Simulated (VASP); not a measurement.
# K2Se: a GW gap and what it depends on

Aim: test the GW correction to the gap of K2Se. The starting structure is a measured crystal structure from the Crystallography Open Database. Cell and atoms stay as given.

Program: VASP 6.6.1. Level of theory: GW on LDA orbitals, with plane waves and PAW data sets made for GW. Results are calculated unless marked as measured.

## 1. The structure

Symmetry: Fm-3m, No. 225, cubic system. Conventional cell: a = 7.676 Å, b = 7.676 Å, c = 7.676 Å, α = 90.00°, β = 90.00°, γ = 90.00°. Nearest to Se lie 8 K at 3.32 Å. K has 4 Se at 3.32 Å nearest. Farther neighbours and most contacts between anions are not listed.

## 2. G0W0 (response cutoff 100 eV, 4×4×4 mesh)

It reads the orbitals and their derivatives (WAVECAR and WAVEDER) of a run with the empty bands, which follows a ground-state run; neither is shown.

INCAR reads:

```
SYSTEM = K2Se
PREC = Accurate
ENCUT = 300
ISMEAR = 0
SIGMA = 0.01
LREAL = .FALSE.
GGA = CA
NBANDS = 260
ALGO = EVGW0
NELMGW = 1
ENCUTGW = 100
NOMEGA = 40
PRECFOCK = Fast
NBANDSGW = 20
LWAVE = .FALSE.
LCHARG = .FALSE.
```

POSCAR reads:

```
K2Se
1.0
    0.0000000000      3.8380000000      3.8380000000
    3.8380000000      0.0000000000      3.8380000000
    3.8380000000      3.8380000000      0.0000000000
Se K
1 2
Direct
    0.0000000000      0.0000000000      0.0000000000
    0.7500000000      0.7500000000      0.7500000000
    0.2500000000      0.2500000000      0.2500000000
```

KPOINTS reads:

```
Automatic mesh
0
Gamma
4 4 4
0 0 0
```

Potentials, in the order of the species: Se_GW and K_sv_GW (LDA family, release 64).

The run is started by

```
$ mpirun -np 4 vasp_std
```

Output:

```text
[banner, memory and clock lines left out]
running    4 mpi-ranks, on    1 nodes
 distrk:  each k-point on    4 cores,    1 groups
 distr:  one band on    1 cores,    4 groups

 POSCAR found type information on POSCAR SeK
 POSCAR found :  2 types and       3 ions
|                                                                             |
|           W    W    AA    RRRRR   N    N  II  N    N   GGGG   !!!           |
|           W    W   A  A   R    R  NN   N  II  NN   N  G    G  !!!           |
|           W    W  A    A  R    R  N N  N  II  N N  N  G       !!!           |
|           W WW W  AAAAAA  RRRRR   N  N N  II  N  N N  G  GGG   !            |
|           WW  WW  A    A  R   R   N   NN  II  N   NN  G    G                |
|           W    W  A    A  R    R  N    N  II  N    N   GGGG   !!!           |
|                                                                             |
|     The default for ENCUTGWSOFT is different in this version of VASP.       |
|     please manually set ENCUTGWSOFT =100 in the INCAR file.                 |
|                                                                             |

 LDA part: xc-table for (Slater(with rela. corr.)+CA(PZ))
 , standard interpolation
 found WAVECAR, reading the header
 POSCAR, INCAR and KPOINTS ok, starting setup
 FFT: planning ... GRIDC
 FFT: planning ... GRID_SOFT
 FFT: planning ... GRID
 reading WAVECAR
 the WAVECAR file was read successfully
 initial charge from wavefunction
 available memory per node:    149.18 GB, setting MAXMEM to    152758

 The Fermi energy was updated, please check that it is located mid-gap
 values below the HOMO (VB) or above the LUMO (CB) will cause erroneous energies
 E-fermi :   1.5170

 calculate exact exchange contribution
 the WAVEDER file was read successfully
energies w=
    0.000    0.000    0.841    0.000    1.677    0.000    2.504    0.000
    3.317    0.000    4.114    0.000    4.894    0.000    5.657    0.000
    6.402    0.000    7.133    0.000    7.850    0.000    8.558    0.000
    9.259    0.000    9.957    0.000   10.656    0.000   11.360    0.000
   12.075    0.000   12.806    0.000   13.558    0.000   14.340    0.000
   15.158    0.000   16.022    0.000   16.943    0.000   17.936    0.000
   19.017    0.000   20.207    0.000   21.534    0.000   23.034    0.000
   24.755    0.000   26.760    0.000   29.143    0.000   32.035    0.000
   35.632    0.000   40.243    0.000   46.380    0.000   54.954    0.000
   67.760    0.000   88.897    0.000  130.193    0.000  245.750    0.000
 responsefunction array rank=     268
 LDA part: xc-table for (Slater(with rela. corr.)+CA(PZ))
 , standard interpolation

 min. memory requirement per mpi rank    243.9 MB, per node    975.8 MB

 allocating  10 responsefunctions rank=   268
 shmem allocating  40 responsefunctions rank=   268
 response function shared by NCSHMEM nodes    1
 Doing           10  frequencies on each core in blocks of           40
NQ=   1    0.0000    0.0000    0.0000,
|.........|.........|.........|.........|.........|.........|.........|.........
 performed        464000 updates of chi_q(r,r)
[... 26 lines left out ...]
|.........|.........|.........|.........|.........|.........|.........|.........
 performed       6007000 updates of chi_q(r,r)
 total number of BLAS operations       3171.45 Gflops
 resolving degeneracies of screened two electron integrals

 calculate QP shifts <psi_nk| G(iteration)W_0 |psi_nk>: iteration 1
 entering main loop
```

Run time: 2.4 min. Hardware: 4 MPI ranks of AMD EPYC 7R43, shared host; peak memory 1.1 GiB; 9.4 min of CPU time.

Lines that name or quote the potential files are left out of all logs, and their timing lines are given in words.

Parts of OUTCAR (step 2):

```text
ion  position               nearest neighbor table
   1  0.000  0.000  0.000-
   2  0.750  0.750  0.750-
   3  0.250  0.250  0.250-

  LATTYP: Found a face centered cubic cell.
 ALAT       =     7.6760000000

 Subroutine GETGRP returns: Found 48 space group operations
 (whereof 48 operations were pure point group operations)

The static configuration has the point symmetry O_h .

 Found      8 irreducible k-points:

   k-points           NKPTS =      8   k-points in BZ     NKDIM =     64   number of bands    NBANDS=    260

   dimension x,y,z NGX =    32 NGY =   32 NGZ =   32
   dimension x,y,z NGXF=    64 NGYF=   64 NGZF=   64

   ENCUT  =  300.0 eV  22.05 Ry    4.70 a.u.   7.67  7.67  7.67*2*pi/ulx,y,z

   NELECT =      24.0000    total number of electrons

  energy-cutoff  :      300.00
  volume of cell :      113.07
      direct lattice vectors                 reciprocal lattice vectors
     0.000000000  3.838000000  3.838000000    -0.130276186  0.130276186  0.130276186
     3.838000000  0.000000000  3.838000000     0.130276186 -0.130276186  0.130276186
     3.838000000  3.838000000  0.000000000     0.130276186  0.130276186 -0.130276186

 k-points in reciprocal lattice and weights: Automatic mesh
   0.00000000  0.00000000  0.00000000       0.016
   0.25000000  0.00000000  0.00000000       0.125
   0.50000000  0.00000000  0.00000000       0.062
   0.25000000  0.25000000  0.00000000       0.094
   0.50000000  0.25000000  0.00000000       0.375
  -0.25000000  0.25000000  0.00000000       0.188
   0.50000000  0.50000000  0.00000000       0.047
  -0.25000000  0.50000000  0.25000000       0.094

 E-fermi :   1.5170

 QP shifts <psi_nk| G(iteration)W_0 |psi_nk>: iteration 1
 for sc-GW calculations column KS-energies equals QP-energies in previous step
 and V_xc(KS)=  KS-energies - (<T + V_ion + V_H > + <T+V_H+V_ion>^1  + <V_x>^1)
 k-point   1 :       0.0000    0.0000    0.0000
  band No.  KS-energies  QP-energies   sigma(KS)   V_xc(KS)     V^pw_x(r,r')   Z            occupation Imag(sigma)
    ...
      9      -9.4954     -10.2414     -13.9778     -12.8397     -19.6237       0.6555       2.0000       1.3597
     10       0.4221      -0.5324     -12.2273     -10.9324     -13.6759       0.7371       2.0000       0.2112
     11       0.4221      -0.5324     -12.2273     -10.9324     -13.6759       0.7371       2.0000       0.2112
     12       0.4221      -0.5324     -12.2273     -10.9324     -13.6759       0.7371       2.0000       0.2112
     13       2.4703       3.1543      -5.7972      -6.6410      -3.1231       0.8106       0.0000      -0.1361
     14       5.7154       7.1665      -7.0407      -8.8744      -3.7020       0.7914       0.0000      -0.1921
     15       5.7154       7.1665      -7.0407      -8.8744      -3.7020       0.7914       0.0000      -0.1921
     16       7.7179       9.0650      -7.2253      -8.9490      -3.6612       0.7815       0.0000      -0.3274
    ...

 k-point   2 :       0.2500    0.0000    0.0000
  band No.  KS-energies  QP-energies   sigma(KS)   V_xc(KS)     V^pw_x(r,r')   Z            occupation Imag(sigma)
    ...
      9      -9.4044     -10.1909     -14.2794     -13.1044     -19.8164       0.6694       2.0000       1.3051
     10       0.0424      -0.9463     -11.5273     -10.1972     -12.9542       0.7434       2.0000       0.2254
     11       0.4755      -0.4870     -12.3484     -11.0446     -13.8084       0.7382       2.0000       0.2092
     12       0.4755      -0.4870     -12.3484     -11.0446     -13.8084       0.7382       2.0000       0.2092
     13       3.5728       4.2885      -6.6323      -7.5328      -3.8921       0.7948       0.0000      -0.1516
     14       5.7672       7.0701      -6.7701      -8.4194      -3.4734       0.7900       0.0000      -0.2010
     15       5.7672       7.0701      -6.7701      -8.4194      -3.4734       0.7900       0.0000      -0.2010
     16       6.5619       7.5685      -6.3386      -7.6197      -2.9343       0.7857       0.0000      -0.2880
    ...

 k-point   3 :       0.5000    0.0000    0.0000
  band No.  KS-energies  QP-energies   sigma(KS)   V_xc(KS)     V^pw_x(r,r')   Z            occupation Imag(sigma)
    ...
      9      -9.3205     -10.1369     -14.5226     -13.3216     -19.9700       0.6797       2.0000       1.2620
     10      -0.1342      -1.1801     -11.5504     -10.1341     -13.0868       0.7385       2.0000       0.2413
     11       0.5288      -0.4430     -12.4709     -11.1581     -13.9428       0.7403       2.0000       0.2075
     12       0.5288      -0.4430     -12.4709     -11.1581     -13.9428       0.7403       2.0000       0.2075
     13       4.8396       5.7279      -6.4220      -7.5349      -3.3130       0.7982       0.0000      -0.1762
     14       5.0760       5.8407      -6.2378      -7.2161      -3.1524       0.7816       0.0000      -0.2365
     15       5.9256       7.0577      -6.4876      -7.9189      -3.2448       0.7910       0.0000      -0.2114
     16       5.9256       7.0577      -6.4876      -7.9189      -3.2448       0.7910       0.0000      -0.2114
    ...

 k-point   4 :       0.2500    0.2500    0.0000
  band No.  KS-energies  QP-energies   sigma(KS)   V_xc(KS)     V^pw_x(r,r')   Z            occupation Imag(sigma)
    ...
      9      -9.3790     -10.1738     -14.3446     -13.1628     -19.8549       0.6726       2.0000       1.2926
     10      -0.0500      -1.0306     -11.4058     -10.0842     -12.8302       0.7420       2.0000       0.2318
     11       0.4958      -0.4803     -12.4097     -11.0896     -13.8817       0.7394       2.0000       0.2081
     12       0.4958      -0.4803     -12.4097     -11.0896     -13.8817       0.7394       2.0000       0.2081
     13       3.8485       4.5326      -6.5762      -7.4382      -3.8312       0.7937       0.0000      -0.1632
     14       5.1685       6.2930      -6.3923      -7.8065      -3.2179       0.7951       0.0000      -0.1913
     15       6.1392       7.6717      -7.2076      -9.1545      -3.7418       0.7872       0.0000      -0.2078
     16       6.3956       7.5790      -7.0805      -8.5785      -3.7123       0.7900       0.0000      -0.2028
    ...

[... 4 further parts left out ...]
```

G0W0 (response cutoff 100 eV, 4×4×4 mesh): the quasiparticle gap on this mesh is 3.589 eV, +1.683 eV from the LDA gap on the same points, with 260 bands.

## 3. G0W0 (response cutoff 160 eV, 4×4×4 mesh)

It reads the orbitals and their derivatives (WAVECAR and WAVEDER) of a run with the empty bands, which follows a ground-state run; neither is shown.

INCAR, as its differences from that of step 2:

```diff
@@ -7,6 +7,6 @@
 GGA = CA
-NBANDS = 260
+NBANDS = 520
 ALGO = EVGW0
 NELMGW = 1
-ENCUTGW = 100
+ENCUTGW = 160
 NOMEGA = 40
```

POSCAR is that of step 2.

KPOINTS is that of step 2.

The run is started by

```
$ mpirun -np 4 vasp_std
```

Output:

```text
[banner, memory and clock lines left out]
running    4 mpi-ranks, on    1 nodes
[...]
|                                                                             |
|           W    W    AA    RRRRR   N    N  II  N    N   GGGG   !!!           |
|           W    W   A  A   R    R  NN   N  II  NN   N  G    G  !!!           |
|           W    W  A    A  R    R  N N  N  II  N N  N  G       !!!           |
|           W WW W  AAAAAA  RRRRR   N  N N  II  N  N N  G  GGG   !            |
|           WW  WW  A    A  R   R   N   NN  II  N   NN  G    G                |
|           W    W  A    A  R    R  N    N  II  N    N   GGGG   !!!           |
|                                                                             |
|     The default for ENCUTGWSOFT is different in this version of VASP.       |
|     please manually set ENCUTGWSOFT =160 in the INCAR file.                 |
|                                                                             |

 LDA part: xc-table for (Slater(with rela. corr.)+CA(PZ))
[...]
total number of BLAS operations       8494.74 Gflops
NQ=   4    0.2500    0.2500    0.0000,
|.........|.........|.........|.........|.........|.........|.........|.........
[... 15 lines left out ...]
|.........|.........|.........|.........|.........|.........|.........|.........
 performed      12166000 updates of chi_q(r,r)
 total number of BLAS operations      26335.01 Gflops
 resolving degeneracies of screened two electron integrals

 calculate QP shifts <psi_nk| G(iteration)W_0 |psi_nk>: iteration 1
 entering main loop
[key lines of the parts left out:]
E-fermi :   1.5170
```

Run time: 7.3 min. Hardware: 4 MPI ranks; peak memory 2.2 GiB.

Parts of OUTCAR (step 3):

```text
 QP shifts <psi_nk| G(iteration)W_0 |psi_nk>: iteration 1
 for sc-GW calculations column KS-energies equals QP-energies in previous step
 and V_xc(KS)=  KS-energies - (<T + V_ion + V_H > + <T+V_H+V_ion>^1  + <V_x>^1)
 k-point   1 :       0.0000    0.0000    0.0000
  band No.  KS-energies  QP-energies   sigma(KS)   V_xc(KS)     V^pw_x(r,r')   Z            occupation Imag(sigma)
    ...
      9      -9.4954     -10.4312     -14.2689     -12.8397     -19.6237       0.6548       2.0000       1.3476
     10       0.4221      -0.6782     -12.4272     -10.9324     -13.6759       0.7360       2.0000       0.2113
     11       0.4221      -0.6782     -12.4272     -10.9324     -13.6759       0.7360       2.0000       0.2113
     12       0.4221      -0.6782     -12.4272     -10.9324     -13.6759       0.7360       2.0000       0.2113
     13       2.4703       3.1169      -5.8429      -6.6410      -3.1231       0.8101       0.0000      -0.1338
     14       5.7154       7.1114      -7.1091      -8.8744      -3.7020       0.7908       0.0000      -0.1897
     15       5.7154       7.1114      -7.1091      -8.8744      -3.7020       0.7908       0.0000      -0.1897
     16       7.7179       8.9817      -7.3303      -8.9490      -3.6612       0.7808       0.0000      -0.3213
    ...

[... 1 part as in an earlier step ...]

[... 2 further parts left out ...]
[key lines of the parts left out:]
E-fermi :   1.5170
```

G0W0 (response cutoff 160 eV, 4×4×4 mesh): the quasiparticle gap on this mesh is 3.707 eV, +1.800 eV from the LDA gap on the same points, with 520 bands.

## 4. G0W0 (response cutoff 240 eV, 4×4×4 mesh)

It reads the orbitals and their derivatives (WAVECAR and WAVEDER) of a run with the empty bands, which follows a ground-state run; neither is shown.

INCAR, as its differences from that of step 3:

```diff
@@ -7,6 +7,6 @@
 GGA = CA
-NBANDS = 520
+NBANDS = 956
 ALGO = EVGW0
 NELMGW = 1
-ENCUTGW = 160
+ENCUTGW = 240
 NOMEGA = 40
```

POSCAR is that of step 3.

KPOINTS is that of step 3.

The run is started by

```
$ mpirun -np 4 vasp_std
```

Output:

```text
[banner, memory and clock lines left out]
running    4 mpi-ranks, on    1 nodes
[...]
|                                                                             |
|           W    W    AA    RRRRR   N    N  II  N    N   GGGG   !!!           |
|           W    W   A  A   R    R  NN   N  II  NN   N  G    G  !!!           |
|           W    W  A    A  R    R  N N  N  II  N N  N  G       !!!           |
|           W WW W  AAAAAA  RRRRR   N  N N  II  N  N N  G  GGG   !            |
|           WW  WW  A    A  R   R   N   NN  II  N   NN  G    G                |
|           W    W  A    A  R    R  N    N  II  N    N   GGGG   !!!           |
|                                                                             |
|     The default for ENCUTGWSOFT is different in this version of VASP.       |
|     please manually set ENCUTGWSOFT =240 in the INCAR file.                 |
|                                                                             |

 LDA part: xc-table for (Slater(with rela. corr.)+CA(PZ))
[...]
total number of BLAS operations      52933.68 Gflops
NQ=   4    0.2500    0.2500    0.0000,
|.........|.........|.........|.........|.........|.........|.........|.........
[... 3 lines left out ...]
|.........|.........|.........|.........|.........|.........|.........|.........
 performed      13939000 updates of chi_q(r,r)
 total number of BLAS operations     101167.11 Gflops
NQ=   6   -0.2500    0.2500    0.0000,
|.........|.........|.........|.........|.........|.........|.........|.........
 performed      17300000 updates of chi_q(r,r)
 total number of BLAS operations     125902.73 Gflops
NQ=   7    0.5000    0.5000    0.0000,
|.........|.........|.........|.........|.........|.........|.........|.........
 performed      19591000 updates of chi_q(r,r)
 total number of BLAS operations     143578.90 Gflops
NQ=   8   -0.2500    0.5000    0.2500,
|.........|.........|.........|.........|.........|.........|.........|.........
 performed      22494000 updates of chi_q(r,r)
 total number of BLAS operations     164627.66 Gflops
 resolving degeneracies of screened two electron integrals

 calculate QP shifts <psi_nk| G(iteration)W_0 |psi_nk>: iteration 1
 entering main loop
[key lines of the parts left out:]
E-fermi :   1.5170
```

Elapsed: 35 min, on 4 MPI ranks; peak memory 5.1 GiB.

OUTCAR, selected parts (step 4):

```text
 QP shifts <psi_nk| G(iteration)W_0 |psi_nk>: iteration 1
 for sc-GW calculations column KS-energies equals QP-energies in previous step
 and V_xc(KS)=  KS-energies - (<T + V_ion + V_H > + <T+V_H+V_ion>^1  + <V_x>^1)
 k-point   1 :       0.0000    0.0000    0.0000
  band No.  KS-energies  QP-energies   sigma(KS)   V_xc(KS)     V^pw_x(r,r')   Z            occupation Imag(sigma)
    ...
      9      -9.4954     -10.5454     -14.4409     -12.8397     -19.6237       0.6557       2.0000       1.2862
     10       0.4221      -0.7514     -12.5267     -10.9324     -13.6759       0.7361       2.0000       0.1665
     11       0.4221      -0.7514     -12.5267     -10.9324     -13.6759       0.7361       2.0000       0.1665
     12       0.4221      -0.7514     -12.5267     -10.9324     -13.6759       0.7361       2.0000       0.1665
     13       2.4703       3.0853      -5.8817      -6.6410      -3.1231       0.8099       0.0000      -0.1554
     14       5.7154       7.0824      -7.1462      -8.8744      -3.7020       0.7910       0.0000      -0.2143
     15       5.7154       7.0824      -7.1462      -8.8744      -3.7020       0.7910       0.0000      -0.2143
     16       7.7179       8.9365      -7.3873      -8.9490      -3.6612       0.7803       0.0000      -0.3416
    ...

[... 1 part as in an earlier step ...]

[... 2 further parts left out ...]
[key lines of the parts left out:]
E-fermi :   1.5170
```

G0W0 (response cutoff 240 eV, 4×4×4 mesh): the quasiparticle gap on this mesh is 3.754 eV, +1.848 eV from the LDA gap on the same points, with 956 bands.

## Correction: the frequency grid was too coarse

The frequency grid of the run of step 4 drew no warning, which doesn't mean that it is fine enough. The input set NOMEGA = 40 and nothing else about the grid, which reaches 292 eV with a spacing of 0.70 eV near 10 eV. A coarse grid also brings a wide broadening, because the default CSHIFT goes as OMEGAMAX/NOMEGA, and that shifts the quasiparticle levels.

The rerun takes more frequencies, sets the end of the grid's dense part (OMEGAMAX), and fixes CSHIFT so that grid and broadening can be tested one at a time. After a fresh ground state and empty bands, the GW step runs with these changes:

```diff
-NBANDS = 956
+NBANDS = 957
-NOMEGA = 40
+NOMEGA = 384
+MAXMEM = 1400
+OMEGAMAX = 30
+CSHIFT = 0.2
```

MAXMEM only caps each rank's memory. NBANDS is rounded up to a multiple of the ranks. Started by `mpirun -np 29 vasp_std`, it gives these band edges in OUTCAR:

```text
 k-point   7 :       0.5000    0.5000    0.0000
  band No.  KS-energies  QP-energies   sigma(KS)   V_xc(KS)     V^pw_x(r,r')   Z            occupation Imag(sigma)
    ...
     12       0.5637      -0.6035     -12.8332     -11.2342     -14.0704       0.7300       2.0000       0.0361
    ...
 k-point   1 :       0.0000    0.0000    0.0000
  band No.  KS-energies  QP-energies   sigma(KS)   V_xc(KS)     V^pw_x(r,r')   Z            occupation Imag(sigma)
    ...
     13       2.4703       3.0387      -5.9334      -6.6410      -3.1231       0.8032       0.0000      -0.0411
```

One finer run alone wouldn't show convergence, so it is part of a series:

| run | NOMEGA | OMEGAMAX (eV) | CSHIFT (eV) | spacing near 10 eV (eV) | gap (eV) | wall time |
| --- | --- | --- | --- | --- | --- | --- |
| first run | 40 | default | default | 0.70 | 3.754 | 35 min |
| the same again | 40 | default | default | 0.70 | 3.754 | 7.4 min |
| test | 192 | 30 | 0.4 | 0.30 | 3.663 | 15 min |
| test | 192 | 30 | 0.2 | 0.30 | 3.641 | 13 min |
| rerun | 384 | 30 | 0.2 | 0.15 | 3.642 | 18 min |

Doubling the grid from 192 to 384 points moves the gap by 1 meV. Halving the broadening from 0.4 to 0.2 eV moves it by 22 meV. That leaves about 0.02 eV of doubt from the frequency integration. The first run was on 4 MPI ranks of AMD EPYC 7R43 (Zen 3), shared host. The new runs used another build of VASP 6.6.1, on 29 MPI ranks of AMD EPYC (Zen 5) in a virtual machine, shared host.

Each of these GW runs was repeated in this way:

| run | first gap (eV) | rerun (eV) | change (eV) | direct gap (eV) | NOMEGA | last doubling (eV) | wall time, on various hosts |
| --- | --- | --- | --- | --- | --- | --- | --- |
| G0W0 on LDA, 260 bands, ENCUTGW 100 eV (step 2) | 3.589 | 3.487 | -0.102 | 3.687 → 3.588 | 40 → 384 | -0.001 | 2.4 min (4 ranks) → 2.2 min (5 ranks) |
| G0W0 on LDA, 520 bands, ENCUTGW 160 eV (step 3) | 3.707 | 3.597 | -0.110 | 3.795 → 3.689 | 40 → 384 | -0.002 | 7.3 min (4 ranks) → 9.4 min (13 ranks) |
| G0W0 on LDA, 956 bands, ENCUTGW 240 eV (step 4) | 3.754 | 3.642 | -0.112 | 3.837 → 3.728 | 40 → 384 | +0.001 | 35 min (4 ranks) → 18 min (29 ranks) |

The coarse grids put every gap too high, by 0.10 to 0.11 eV. The reruns' values replace them. Differences between these gaps change by up to 0.010 eV. Any other number above that rests on the quasiparticle levels is still that of the coarse grid. The reruns keep the bands, response cutoff and k mesh of the first, so they say nothing about convergence in those.

(Part 1 of 2 ends here.)

[Lines on the potential files, build, host, timing and source positions are cut from VASP's logs without a mark.]

[Logs are printed without paths, hosts, clocks, repeated set-up lines and the standing remarks that a program may print on its own settings, such as how far it seeks lower states.]

[Hosts, paths, dates, database ids (printed as entryN), source tags and the programs' standing remarks are cut or masked in the printed files.]
